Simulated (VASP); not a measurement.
# MoC15 (F-43m) in VASP: single point with PBEsol+U

Aim: the single point of MoC15 with PBEsol+U.

Program: VASP 6.6.1. These are calculated values, not measurements. Logs are shortened: lines on timing, memory, paths and dates and some standing lists are left out, and cuts for length are marked.

## 1. The cell of the first run

Symmetry: F-43m, No. 216, cubic system. Conventional cell: a = 7.134 Å, b = 7.134 Å, c = 7.134 Å, α = 90.00°, β = 90.00°, γ = 90.00°. Within 2.4 Å of Mo (site symmetry -43m) lie 4 C at 1.77 Å. Within 2.0 Å of C (site symmetry 2mm) lie 4 C at 1.48 to 1.55 Å. Within 2.0 Å of C (site symmetry -43m) lie 4 C at 1.54 Å. Within 2.0 Å of C (site symmetry 3m) lie 3 C at 1.48 Å and 1 Mo at 1.77 Å. Within 2.0 Å of C (site symmetry 3m) lie 4 C at 1.54 to 1.55 Å.

## 2. Single point, PBEsol+U

INCAR reads:

```
PREC     = Accurate       # precision mode
ENCUT    = 1300           # plane-wave cutoff, eV
EDIFF    = 1E-6           # SCF threshold, eV
ISMEAR   = 0              # smearing method
SIGMA    = 0.05           # smearing width, eV
LREAL    = Auto         
LASPH    = True           # aspherical terms in the spheres
NELM     = 200            # most SCF steps
ALGO     = Normal         # electronic algorithm
ISIF     = 2              # what is computed and relaxed
LWAVE    = False          # write WAVECAR
LCHARG   = True           # write CHGCAR
LMAXMIX  = 4              # l up to which the mixer works
LDAU     = True           # DFT+U
LDAUTYPE = 2            
LDAUL    = 2 -1           # shell
LDAUU    = 2 0            # U, eV
LDAUJ    = 0 0          
LDAUPRINT= 1            
GGA      = PS             # functional
LELF     = True           # ELF
LVHAR    = True         
NBANDS   = 51             # bands
GGA_COMPAT= False
```

KPOINTS reads:

```
regular mesh
0
Gamma
  4 4 4
```

POSCAR reads:

```
MoC15
1.0
    0.0000000000      3.5668800000      3.5668800000
    3.5668800000      0.0000000000      3.5668800000
    3.5668800000      3.5668800000      0.0000000000
Mo C
1 15
Direct
    1.0000000000      0.0000000000      0.0000000000
    0.0011991179      0.0011991179      0.4988008821
    0.0011991179      0.4988008821      0.0011991179
    0.0011991179      0.4988008821      0.4988008821
    0.4988008821      0.0011991179      0.0011991179
    0.4988008821      0.0011991179      0.4988008821
    0.4988008821      0.4988008821      0.0011991179
    0.5000000000      0.5000000000      0.5000000000
    0.1435774638      0.1435774638      0.1435774638
    0.1435774638      0.1435774638      0.5692676086
    0.1435774638      0.5692676086      0.1435774638
    0.1272634341      0.6242455220      0.6242455220
    0.5692676086      0.1435774638      0.1435774638
    0.6242455220      0.1272634341      0.6242455220
    0.6242455220      0.6242455220      0.1272634341
    0.6242455220      0.6242455220      0.6242455220
```

Potentials or basis: VASP PAW PBE potentials, release 64 (Mo_sv, C_h).

The run is started by

```bash
$ cat potpaw_PBE.64/Mo_sv/POTCAR potpaw_PBE.64/C_h/POTCAR > POTCAR
$ mpirun -np 1 vasp_std > vasp.out
```

OUTCAR:

```text
PREC = Accurate
   ENCUT = 1300
   EDIFF = 1E-6
   ISMEAR = 0
   LREAL = Auto
   LASPH = True
   NELM = 200
   ISIF = 2
   GGA = PS

 ion  position               nearest neighbor table
   1  0.000  0.000  0.000-  10 1.77  11 1.77  13 1.77   9 1.77
   2  0.001  0.001  0.499-   9 1.48  10 1.48
   3  0.001  0.499  0.001-   9 1.48  11 1.48
   4  0.001  0.499  0.499-  11 1.48  10 1.48
   5  0.499  0.001  0.001-   9 1.48  13 1.48
   6  0.499  0.001  0.499-  13 1.48  10 1.48
   7  0.499  0.499  0.001-  11 1.48  13 1.48
   8  0.500  0.500  0.500-
   9  0.144  0.144  0.144-   2 1.48   3 1.48   5 1.48   1 1.77
  10  0.144  0.144  0.569-   2 1.48   4 1.48   6 1.48   1 1.77
  11  0.144  0.569  0.144-   4 1.48   3 1.48   7 1.48   1 1.77
  12  0.127  0.624  0.624-
  13  0.569  0.144  0.144-   6 1.48   5 1.48   7 1.48   1 1.77
  14  0.624  0.127  0.624-
  15  0.624  0.624  0.127-
  16  0.624  0.624  0.624-

  LATTYP: Found a face centered cubic cell.
 ALAT       =     7.1337600000

  Lattice vectors:

 A1 = (   0.0000000000,   3.5668800000,   3.5668800000)
 A2 = (   3.5668800000,   0.0000000000,   3.5668800000)
 A3 = (   3.5668800000,   3.5668800000,   0.0000000000)

Analysis of symmetry for initial positions (statically):
=====================================================================
 Subroutine PRICEL returns:
 Original cell was already a primitive cell.

 Routine SETGRP: Setting up the symmetry group for a
 face centered cubic supercell.

 Subroutine GETGRP returns: Found 24 space group operations
 (whereof 24 operations were pure point group operations)
 out of a pool of 48 trial point group operations.

The static configuration has the point symmetry T_d .

Analysis of symmetry for dynamics (positions and initial velocities):
=====================================================================
 Subroutine PRICEL returns:
 Original cell was already a primitive cell.

 Routine SETGRP: Setting up the symmetry group for a
 face centered cubic supercell.

 Subroutine GETGRP returns: Found 24 space group operations
 (whereof 24 operations were pure point group operations)
 out of a pool of 48 trial point group operations.

The dynamic configuration has the point symmetry T_d .

 Subroutine INISYM returns: Found 24 space group operations
 (whereof 24 operations are pure point group operations),
 and found     1 'primitive' translations

----------------------------------------------------------------------------------------

                                     Primitive cell

  volume of cell :      90.7602

  direct lattice vectors                    reciprocal lattice vectors
     0.000000000  3.566880000  3.566880000    -0.140178531  0.140178531  0.140178531
     3.566880000  0.000000000  3.566880000     0.140178531 -0.140178531  0.140178531
     3.566880000  3.566880000  0.000000000     0.140178531  0.140178531 -0.140178531

  length of vectors
     5.044330071  5.044330071  5.044330071     0.242796338  0.242796338  0.242796338

  position of ions in fractional coordinates (direct lattice)
     0.000000000  0.000000000  0.000000000
     0.001199118  0.001199118  0.498800882
     0.001199118  0.498800882  0.001199118
     0.001199118  0.498800882  0.498800882
     0.498800882  0.001199118  0.001199118
     0.498800882  0.001199118  0.498800882
[... 8 lines left out ...]
     0.624245522  0.624245522  0.127263434
     0.624245522  0.624245522  0.624245522

  ion indices of the primitive-cell ions
   primitive index   ion index
                 1           1
                 2           2
                 3           3
                 4           4
                 5           5
                 6           6
[... 57 lines left out ...]
   ISTART =      0    job   : 0-new  1-cont  2-samecut
   ICHARG =      2    charge: 1-file 2-atom 10-const
   ISPIN  =      1    spin polarized calculation?
   LNONCOLLINEAR =      F non collinear calculations
   LSORBIT =      F    spin-orbit coupling
   LASPH  =      T    aspherical Exc in radial PAW
   ENCUT  = 1300.0 eV  95.55 Ry    9.77 a.u.  14.83 14.83 14.83*2*pi/ulx,y,z
   NELM   =    200;   NELMIN=  2; NELMDL= -5     # of ELM steps
   EDIFF  = 0.1E-05   stopping-criterion for ELM
   LREAL  =      T    real-space projection
   EDIFFG = 0.1E-04   stopping-criterion for IOM
   NSW    =      0    number of steps for IOM
   IBRION =     -1    ionic relax: 0-MD 1-quasi-New 2-CG
   NFREE  =      0    steps in history (QN), initial steepest desc. (CG)
   ISIF   =      2    stress and relaxation
   ISYM   =      2    0-nonsym 1-usesym 2-fastsym
   POTIM  = 0.5000    time-step for ionic-motion
   TEBEG  =    0.0;   TEEND  =   0.0 temperature during run
   PSTRESS=    0.0 pullay stress
   NELECT =      74.0000    total number of electrons
   NUPDOWN=      -1.0000    fix difference up-down
   EMIN   =  10.00;   EMAX   =-10.00  energy-range for DOS
   EFERMI =   0.00;   METHOD = LEGACY
   ISMEAR =     0;   SIGMA  =   0.05  broadening in eV -4-tet -1-fermi 0-gaus
   EFERMI_NEDOS =   21; number of points for ismear=-14 and -15
   IALGO  =     38    algorithm
   IMIX   =      4    mixing-type and parameters
     AMIX     =   0.40;   BMIX     =  1.00
     AMIX_MAG =   1.60;   BMIX_MAG =  1.00
  volume/ion in A,a.u.               =       5.67        38.28
  Fermi-wavevector in a.u.,A,eV,Ry     =   1.529397  2.890141 31.824779  2.339055
  Thomas-Fermi vector in A             =   2.637024
   LORBIT       =      0    0 simple, 1 ext, 2 COOP (PROOUT), +10 PAW based schemes
 LDA+U is selected, type is set to LDAUTYPE =  2
   angular momentum for each species LDAUL =     2   -1
   U (eV)           for each species LDAUU =   2.0  0.0
   J (eV)           for each species LDAUJ =   0.0  0.0
   GGA     = PS    functional components
   LHFCALC =     F    Hartree Fock is set to
   AEXX    =    0.0000 exact exchange contribution
   IVDW    =     0    specifies the selected vdW correction
   LEPSILON=     F    determine dielectric tensor
   LRPA    =     F    only Hartree local field effects (RPA)
 non-spin polarized calculation
 Gauss-broadening in eV      SIGMA  =   0.05
  energy-cutoff  :     1300.00
  volume of cell :       90.76
 maximum number of plane-waves:      9684
   NGX = 29   NGY = 29   NGZ = 29

atom =   1  type =  1  l = 2

 onsite density matrix

spin component  1

  0.6402  0.0000  0.0000  0.0000  0.0000
  0.0000  0.6402  0.0000 -0.0000  0.0000
  0.0000  0.0000  0.4974 -0.0000 -0.0000
  0.0000 -0.0000 -0.0000  0.6402  0.0000
  0.0000  0.0000 -0.0000  0.0000  0.4974

spin component  2

  0.6402  0.0000  0.0000  0.0000  0.0000
  0.0000  0.6402  0.0000 -0.0000  0.0000
  0.0000  0.0000  0.4974 -0.0000 -0.0000
  0.0000 -0.0000 -0.0000  0.6402  0.0000
  0.0000  0.0000 -0.0000  0.0000  0.4974

 occupancies and eigenvectors

  o =  0.4974  v =  0.0000 -0.0000 -1.0000 -0.0000 -0.0088  0.0000  0.0000  0.0000  0.0000  0.0000      0.0000  0.0000  0.0000  0.0000  0.0000  0.0000  0.0000  0.0000  0.0000  0.0000
  o =  0.4974  v =  0.0000  0.0000  0.0000  0.0000  0.0000  0.0000 -0.0000 -1.0000 -0.0000 -0.0088      0.0000  0.0000  0.0000  0.0000  0.0000  0.0000  0.0000  0.0000  0.0000  0.0000
  o =  0.4974  v =  0.0000 -0.0000 -0.0088  0.0000  1.0000  0.0000  0.0000  0.0000  0.0000  0.0000      0.0000  0.0000  0.0000  0.0000  0.0000  0.0000  0.0000  0.0000  0.0000  0.0000
  o =  0.4974  v =  0.0000  0.0000  0.0000  0.0000  0.0000  0.0000 -0.0000 -0.0088  0.0000  1.0000      0.0000  0.0000  0.0000  0.0000  0.0000  0.0000  0.0000  0.0000  0.0000  0.0000
  o =  0.6402  v =  0.0000  0.0000  0.0000  0.0000  0.0000  1.0000  0.0000  0.0000  0.0000  0.0000      0.0000  0.0000  0.0000  0.0000  0.0000  0.0000  0.0000  0.0000  0.0000  0.0000
  o =  0.6402  v =  1.0000  0.0000  0.0000  0.0000  0.0000  0.0000  0.0000  0.0000  0.0000  0.0000      0.0000  0.0000  0.0000  0.0000  0.0000  0.0000  0.0000  0.0000  0.0000  0.0000
  o =  0.6402  v =  0.0000  0.0000  0.0000  0.0000  0.0000  0.0000  0.9789 -0.0000 -0.2044  0.0000      0.0000  0.0000  0.0000  0.0000  0.0000  0.0000  0.0000  0.0000  0.0000  0.0000
  o =  0.6402  v =  0.0000  0.9789 -0.0000 -0.2044  0.0000  0.0000  0.0000  0.0000  0.0000  0.0000      0.0000  0.0000  0.0000  0.0000  0.0000  0.0000  0.0000  0.0000  0.0000  0.0000
  o =  0.6402  v =  0.0000  0.2044 -0.0000  0.9789 -0.0000  0.0000  0.0000  0.0000  0.0000  0.0000      0.0000  0.0000  0.0000  0.0000  0.0000  0.0000  0.0000  0.0000  0.0000  0.0000
  o =  0.6402  v =  0.0000  0.0000  0.0000  0.0000  0.0000  0.0000  0.2044 -0.0000  0.9789 -0.0000      0.0000  0.0000  0.0000  0.0000  0.0000  0.0000  0.0000  0.0000  0.0000  0.0000

 number of electron      74.0000000 magnetization

 Free energy of the ion-electron system (eV)
  ---------------------------------------------------
  ext. energy  EPLUGINS =         0.00000000
  ---------------------------------------------------
  free energy    TOTEN  =      -138.95759821 eV

  energy without entropy =     -138.94795673  energy(sigma->0) =     -138.95277747

 E-fermi :  15.1836     XC(G=0): -14.0871

 val. band max:       15.1683831546   @ k =   0.5000   0.2500   0.0000
 cond. band min:      15.3496204311   @ k =  -0.2500   0.2500   0.0000
 fundamental gap:      0.1812372765
 Fermi energy:        15.1836115997

 k-point     1 :       0.0000    0.0000    0.0000
  band No.  band energies     occupation
      1     -45.3333      2.00000
      2     -20.2380      2.00000
      3     -20.2380      2.00000
      4     -20.2380      2.00000
      5      -9.3205      2.00000
      6      -4.0355      2.00000
[... 405 lines left out ...]
     48      21.2041      0.00000
     49      21.2491      0.00000
 [bands above 49 left out]

------------------------ aborting loop because EDIFF is reached ----------------------------------------

  FORCE on cell =-STRESS in cart. coord.  units (eV):
  Direction    XX          YY          ZZ          XY          YZ          ZX
  --------------------------------------------------------------------------------------
  -------------------------------------------------------------------------------------
  Total       37.4288320     37.4288320     37.4288320      0.0000000      0.0000000      0.0000000
  in kB      660.7259516    660.7259516    660.7259516      0.0000000      0.0000000      0.0000000
  external PRESSURE =     660.7259516 kB  Pullay stress =       0.0000000 kB

 VOLUME and BASIS-vectors are now :
 -----------------------------------------------------------------------------
  energy-cutoff  :     1300.00
  volume of cell :       90.76
      direct lattice vectors                 reciprocal lattice vectors
     0.000000000  3.566880000  3.566880000    -0.140178531  0.140178531  0.140178531
     3.566880000  0.000000000  3.566880000     0.140178531 -0.140178531  0.140178531
     3.566880000  3.566880000  0.000000000     0.140178531  0.140178531 -0.140178531

 POSITION                                       TOTAL-FORCE (eV/Angst)
 -----------------------------------------------------------------------------------
      0.00000      0.00000      0.00000        -0.000000      0.000000      0.000000
      1.78344      1.78344      0.00855        -0.000000      0.000000     -0.215347
      1.78344      0.00855      1.78344        -0.000000     -0.215347      0.000000
      3.55833      1.78344      1.78344         0.215347      0.000000      0.000000
      0.00855      1.78344      1.78344        -0.215347      0.000000      0.000000
      1.78344      3.55833      1.78344        -0.000000      0.215347      0.000000
[... 8 lines left out ...]
      2.68054      2.68054      4.45322         0.010388      0.010388     -0.010388
      4.45322      4.45322      4.45322        -0.010388     -0.010388     -0.010388
 -----------------------------------------------------------------------------------
    total drift:                               -0.000000     -0.000000     -0.000000

  FREE ENERGIE OF THE ION-ELECTRON SYSTEM (eV)
  ---------------------------------------------------
  free  energy   TOTEN  =      -138.9575982143 eV

  energy  without entropy=     -138.9479567255  energy(sigma->0) =     -138.95277747
```

Run time: 2.6 min. Hardware: 1 thread of AMD EPYC 9R45 (Zen 5), shared host; peak memory 0.49 GiB.

What came out:

| Property | Result |
| --- | --- |
| Free energy | -138.9576 eV |
| Pressure | 66.1 GPa |
| Largest force | 0.588 eV/Å |
| Band gap on the k mesh | zero (bands 37 and 38 overlap by 2.89 eV) |

Forces in eV/Å, atoms in the order of the input:
```
Mo   0.000  0.000  0.000
C    0.000  0.000 -0.215
C    0.000 -0.215  0.000
C    0.215  0.000  0.000
C   -0.215  0.000  0.000
C    0.000  0.215  0.000
C    0.000  0.000  0.215
C    0.000  0.000  0.000
C   -0.339 -0.339 -0.339
C    0.339  0.339 -0.339
C    0.339 -0.339  0.339
C   -0.010  0.010  0.010
C   -0.339  0.339  0.339
C    0.010 -0.010  0.010
C    0.010  0.010 -0.010
C   -0.010 -0.010 -0.010
```

Eigenvalues of the final occupation matrices:
| site | spin | trace | eigenvalues |
| --- | --- | --- | --- |
| site 1 d | 1 | 2.92 | 0.50 0.50 0.64 0.64 0.64 |
| site 1 d | 2 | 2.92 | 0.50 0.50 0.64 0.64 0.64 |

Caveat: the k points lie up to 0.38 Å⁻¹ apart, too coarse for converged energies and pressures of a metal; the PAW data sets were made with another functional, which shifts forces and pressure a little; U without spin polarisation on a metal has little footing; the U is typed as a test and isn't derived for this compound.

The gap in the log of VASP goes by the Fermi energy; the results here count the filled bands.

Follow-up:

There is a fault in the input of the VASP run above. LREAL = Auto evaluates the projectors on a real-space grid. That approximation is meant to save time in large cells, and LREAL = .FALSE. avoids its error.

So the calculation was run again with this line in the INCAR, and nothing else changed:

```
LREAL = .FALSE.
```

|  | first run | second run |
| --- | --- | --- |
| energy per atom, σ → 0 (eV) | -8.6845 | -8.6741 |
| pressure (GPa) | 66.07 | 70.18 |
| largest force on an atom (eV/Å) | 0.588 | 0.396 |

With the change the pressure rises by 4.11 GPa and the largest force falls by 0.192 eV/Å. As far as this setting goes, the second run's values are the better ones. The other settings and the input cell are as before, and weren't tested.

Both runs used VASP 6.6.1, the later one in a build with local bug fixes that don't change this comparison. The second took 153 s on one core of an Intel Xeon 6975P-C, on a shared host.
